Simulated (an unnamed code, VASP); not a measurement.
# GaAs: VASP beside the unnamed code, part 3 of 3

Wanted: the spread between two codes on one cell, functional and k mesh. The cell is taken from a series of runs on this material, whose earlier steps may have relaxed, scaled, displaced or heated it; both programs get it as it stands.

VASP 6.6.1 and the unnamed code.

So far: Set-up; the unnamed code: zone-centre phonons, LDA, pair 1; VASP: zone-centre phonons, LDA, pair 1; Comparison.

## (5) the unnamed code: zone-centre phonons, LDA, pair 2

Level of this step: the unnamed code beside VASP: Kohn-Sham DFT, plane waves, LDA (unnamed code).

Second derivatives magnify differences that forces hide, and they need a tight electronic threshold. The cell compared in this pair holds 43.10 Å³, against 42.22 Å³ for the pair before.

The cell is taken from a series of runs on this material, whose earlier steps may have relaxed, scaled, displaced or heated it; both programs get it as it stands.

Contents of input.yaml:

```yaml
crystal:
  lattice:
    - [0.0, 2.7827599839, 2.7827599839]
    - [2.7827599839, 0.0, 2.7827599839]
    - [2.7827599839, 2.7827599839, 0.0]
  atoms:
    - { symbol: Ga, position: [0.0, 0.0, 0.0] }
    - { symbol: As, position: [0.75, 0.75, 0.75] }
kpoints:
  mp_grid: { grid: [12, 12, 12] }
hamiltonian:
  xc: lda
  pseudopotentials: { kind: paw, paw: { folder: soft_1 }, xc_functional: pbe }
scf:
  occupations: { method: fixed }
output:
  eigenvalues: true
phonons:
  method: dfpt
  dielectric: true
  rigid_motions: translations
```

Started as:

```bash
dft run input.yaml --threads 4 --pin off --max-ram 10240MiB --backend cpu --events-out ev --progress --plain --runs-dir out
```

Numbers of over 12 decimals in the logs are rounded to 6 here.

The log of the run:

```text
[...]
Crystal: 2 atoms, lattice volume = 43.098 Å³
Basis set: ecut = 420 eV, 869 PW (Γ), exchange–correlation on 54×54×54 points (8 copies of the dense FFT grid, shifted against one another)
Bands: 18, of which v1, the nominal top of the filled ones, is band 14 counted from 1 (13 counted from 0)
Symmetry: 24 space group operations
k-points: 280 of 1728 (irreducible under 4 space group operations, time reversal used)
[...]
optical modes at Γ + LO–TO along q̂ = [1.0000, 0.0000, 0.0000]:
      ω (cm⁻¹)  modes    IR ((D/Å)²/amu)
[...]
optical modes at Γ + LO–TO along q̂ = [0.0000, 1.0000, 0.0000]:
      ω (cm⁻¹)  modes    IR ((D/Å)²/amu)
        275.49      2             5.2245
        292.47      1             2.6122
  optical modes at Γ + LO–TO along q̂ = [0.0000, 0.0000, 1.0000]:
      ω (cm⁻¹)  modes    IR ((D/Å)²/amu)
        275.49      2             5.2245
        292.47      1             2.6122
[key lines of the parts left out:]
SCF converged after 9 iterations
Free energy (F): -8481.302808 eV
Fermi energy:    8.252709 eV
```

Run time: 62 s. Hardware: 4 threads of Arm Neoverse V1, shared host; peak memory 1.2 GiB.

## (6) VASP: zone-centre phonons, LDA, pair 2

The same cell, functional (in two slightly different forms) and mesh now go to VASP, with its own data sets.

Contents of INCAR:

```
SYSTEM = GaAs
PREC = Accurate
ENCUT = 500
EDIFF = 1E-08
NELM = 120
ISMEAR = 0
SIGMA = 0.01
LREAL = .FALSE.
ALGO = Normal
GGA = CA
NBANDS = 15
LORBIT = 11
LWAVE = .FALSE.
LCHARG = .FALSE.
ISIF = 2
IBRION = 8
LEPSILON = .TRUE.
LASPH = .TRUE.
GGA_COMPAT = .FALSE.
EFERMI = MIDGAP
KPAR = 2
```

Contents of POSCAR:

```
GaAs
1.0
    0.0000000000      2.7827599839      2.7827599839
    2.7827599839      0.0000000000      2.7827599839
    2.7827599839      2.7827599839      0.0000000000
Ga As
1 1
Direct
    0.0000000000      0.0000000000      0.0000000000
    0.7500000000      0.7500000000      0.7500000000
```

Contents of KPOINTS:

```
Automatic mesh
0
Gamma
12 12 12
0 0 0
```

PAW data sets: Ga_d and As (LDA family, release 64).

Started as:

```bash
mpirun -np 2 vasp_std
```

The log of the run:

```text
[... set-up lines as in an earlier step ...]
 entering main loop
       N       E                     dE             d eps       ncg     rms          rms(c)
DAV:   1     0.816861608536E+02    0.81686E+02   -0.87829E+03  2192   0.164E+03
DAV:   2    -0.343811543361E+01   -0.85124E+02   -0.81716E+02  2440   0.318E+02
DAV:   3    -0.978104580602E+01   -0.63429E+01   -0.63187E+01  2608   0.696E+01
DAV:   4    -0.987676365319E+01   -0.95718E-01   -0.95704E-01  2611   0.942E+00
[...]
DAV:  11    -0.963580634915E+01   -0.46629E-05   -0.68002E-06  2482   0.407E-02    0.270E-03
DAV:  12    -0.963580622989E+01    0.11926E-06   -0.50283E-07  3172   0.105E-02    0.207E-03
DAV:  13    -0.963580623006E+01   -0.17235E-09   -0.66986E-08  2665   0.217E-03
   1 F= -.96358062E+01 E0= -.96358062E+01  d E =0.000000E+00
 Linear response reoptimize wavefunctions to high precision
DAV:   1    -0.963580623024E+01   -0.17644E-09   -0.13813E-09  2108   0.325E-04
DAV:   2    -0.963580623025E+01   -0.72760E-11   -0.10340E-10  1549   0.103E-04
 Linear response G [H, r] |phi>, progress :
  Direction:   1
[...]
RMM:  15    -0.165614241557E+00    0.73863E-08   -0.68809E-08 13244   0.123E-05    0.128E-07
 first order change of Fermi-energy   0.10630E+01
 force on displaced ion       1 direction 1 : -10.244  -0.000  -0.000
 Born effective charge ion    1 direction 1 :   2.002   0.000   0.000
 Linear response progress:
  Degree of freedom:   2/  2
       N       E                     dE             d eps       ncg     rms          rms(c)
RMM:   1    -0.451507455631E-01   -0.45151E-01    0.60929E-02 18856   0.158E+00
RMM:   2    -0.444114206175E-01    0.73932E-03   -0.44387E-03 15042   0.423E-01    0.840E-02
RMM:   3    -0.443811040369E-01    0.30317E-04   -0.44071E-04 16778   0.134E-01    0.462E-02
RMM:   4    -0.445510709542E-01   -0.16997E-03   -0.95460E-05 16630   0.586E-02    0.422E-03
[...]
RMM:   9    -0.445361663388E-01    0.52018E-07   -0.12170E-09 17544   0.243E-04    0.145E-05
RMM:  10    -0.445360981126E-01    0.68226E-07    0.24636E-10 16824   0.900E-05    0.446E-06
RMM:  11    -0.445360946490E-01    0.34636E-08    0.21974E-09 16817   0.354E-05    0.128E-06
 first order change of Fermi-energy  -0.10627E+01
 force on displaced ion       2 direction 1 : -10.210  -0.000  -0.000
 Born effective charge ion    2 direction 1 :  -2.054   0.000   0.000
 Born effective charges drift removed
 Linear response finished
```

OUTCAR, selected parts (step 6):

```text
  Total        0.5181056      0.5181056      0.5181056     -0.0000000      0.0000000      0.0000000
  in kB       19.2606812     19.2606812     19.2606812     -0.0000000      0.0000000      0.0000000
  external PRESSURE =      19.2606812 kB  Pullay stress =       0.0000000 kB

 POSITION                                       TOTAL-FORCE (eV/Angst)
 -----------------------------------------------------------------------------------
      0.00000      0.00000      0.00000         0.000000      0.000000      0.000000
      4.17414      4.17414      4.17414        -0.000000     -0.000000     -0.000000
 -----------------------------------------------------------------------------------
    total drift:                                0.000000      0.000000      0.000000

 MACROSCOPIC STATIC DIELECTRIC TENSOR (including local field effects in DFT)
 ------------------------------------------------------
          15.126533    -0.000000    -0.000000
           0.000000    15.126533    -0.000000
           0.000000     0.000000    15.126533
 ------------------------------------------------------

 MACROSCOPIC STATIC DIELECTRIC TENSOR IONIC CONTRIBUTION
 ------------------------------------------------------
           1.695090    -0.000000    -0.000000
          -0.000000     1.695090    -0.000000
          -0.000000    -0.000000     1.695090
 ------------------------------------------------------

[... 1 part as in an earlier step ...]

[... 1 further part left out ...]
```

## (7) Differences

What differs besides the data sets and the points named for the pairs above, as far as they apply: the data sets hold 28 valence electrons in the unnamed code (on its PAW soft_1 files) and 18 in VASP. Total energies have different zeros and are not compared.

The two programs side by side:

| quantity | unnamed code | VASP | difference |
| --- | --- | --- | --- |
| ε∞ xx | 13.41 | 15.13 | -11.34 % |
| ε∞ yy | 13.41 | 15.13 | -11.34 % |
| ε∞ zz | 13.41 | 15.13 | -11.34 % |
| Born charge of Ga1 (mean of the diagonal) (e) | 2.02 | 2.03 | -0.01 |
| Born charge of As2 (mean of the diagonal) (e) | -2.02 | -2.03 | +0.01 |
| optical mode 1 to 3 (cm⁻¹) | 275.5 | 277.5 | -0.73 % |

Modes are paired by rising frequency, not by their patterns, so a pair may set unlike modes beside each other; they are those without the splitting of longitudinal modes.

## (8) Results

- difference in ε∞ xx (zone-centre phonons, LDA, pair 1): -6.7 %
- difference in ε∞ xx (zone-centre phonons, LDA, pair 2): -11 %

In words: The difference in ε∞ xx is -11 % (zone-centre phonons, LDA, pair 2), beyond the 5 % picked in this series as the mark of a large difference. The data sets hold unlike numbers of valence electrons (28 in the unnamed code and 18 in VASP), so part of the differences comes from the potentials. What causes the difference of the zone-centre phonons, LDA, pair 1 pair stays open here. What causes the difference of the zone-centre phonons, LDA, pair 2 pair stays open here. How closely two codes agree says nothing of how well the functional describes the real material.

## A fault in the set-up: too coarse a k mesh for the dielectric tensor

The dielectric tensor of VASP's phonon run in step 6 comes from a 12×12×12 mesh. It converges far more slowly with the k mesh than the energy does, because the transitions with the least energy weigh most and often lie in a small part of the zone. VASP doesn't warn of that, so only denser meshes can show it.

The rerun has a denser mesh (without the modes, to save time). Changes to INCAR:

```diff
-IBRION = 8
-KPAR = 2
+KPAR = 8
```

KPOINTS:

```
Automatic mesh
0
Gamma
36 36 36
0 0 0
```

KPAR shares the k points among the ranks. The runs of the test:

| run | k mesh | ε∞ xx | Born charge xx of the first Ga (e) | Born charge xx of the first As (e) |
| --- | --- | --- | --- | --- |
| first run | 12×12×12 | 15.127 | 2.032 | -2.032 |
| the same again | 12×12×12 | 15.127 | 2.032 | -2.032 |
| test | 18×18×18 | 13.606 | 2.010 | -2.010 |
| test | 24×24×24 | 13.328 | 2.007 | -2.007 |
| rerun | 36×36×36 | 13.233 | 2.006 | -2.006 |

The last two rows agree within 0.095 in ε∞ and 0.001 e, so these results are converged in this setting to about that. The first run was on 2 MPI ranks of Intel Xeon 6975P-C (Granite Rapids), shared host. The new runs used another build of VASP 6.6.1, on 8 MPI ranks of AMD EPYC (Zen 5) in a virtual machine, shared host.

ε∞ xx goes from 15.127 to 13.233 (-12.5 %). The new values replace the first ones. The other numbers above are still those of the first settings.

Beside the unnamed code, whose run is unchanged and keeps its own mesh (differences are the unnamed code less VASP):

| quantity | unnamed code | VASP, first | VASP, rerun | difference, first | difference, rerun |
| --- | --- | --- | --- | --- | --- |
| ε∞ xx | 13.411 | 15.127 | 13.233 | -1.716 | +0.178 |
| mean Born charge of the first Ga (e) | 2.022 | 2.032 | 2.006 | -0.010 | +0.016 |
| mean Born charge of the first As (e) | -2.022 | -2.032 | -2.006 | +0.010 | -0.016 |

The rerun lies closer to the unnamed code in some rows, and farther from it in others.

[Lines on the potential files, build, host, timing and source positions are cut from VASP's logs without a mark.]

[Logs are printed without paths, hosts, clocks, repeated set-up lines and the standing remarks that a program may print on its own settings, such as how far it seeks lower states.]

[Hosts, paths, dates, database ids (printed as entryN), source tags and the programs' standing remarks are cut or masked in the printed files.]
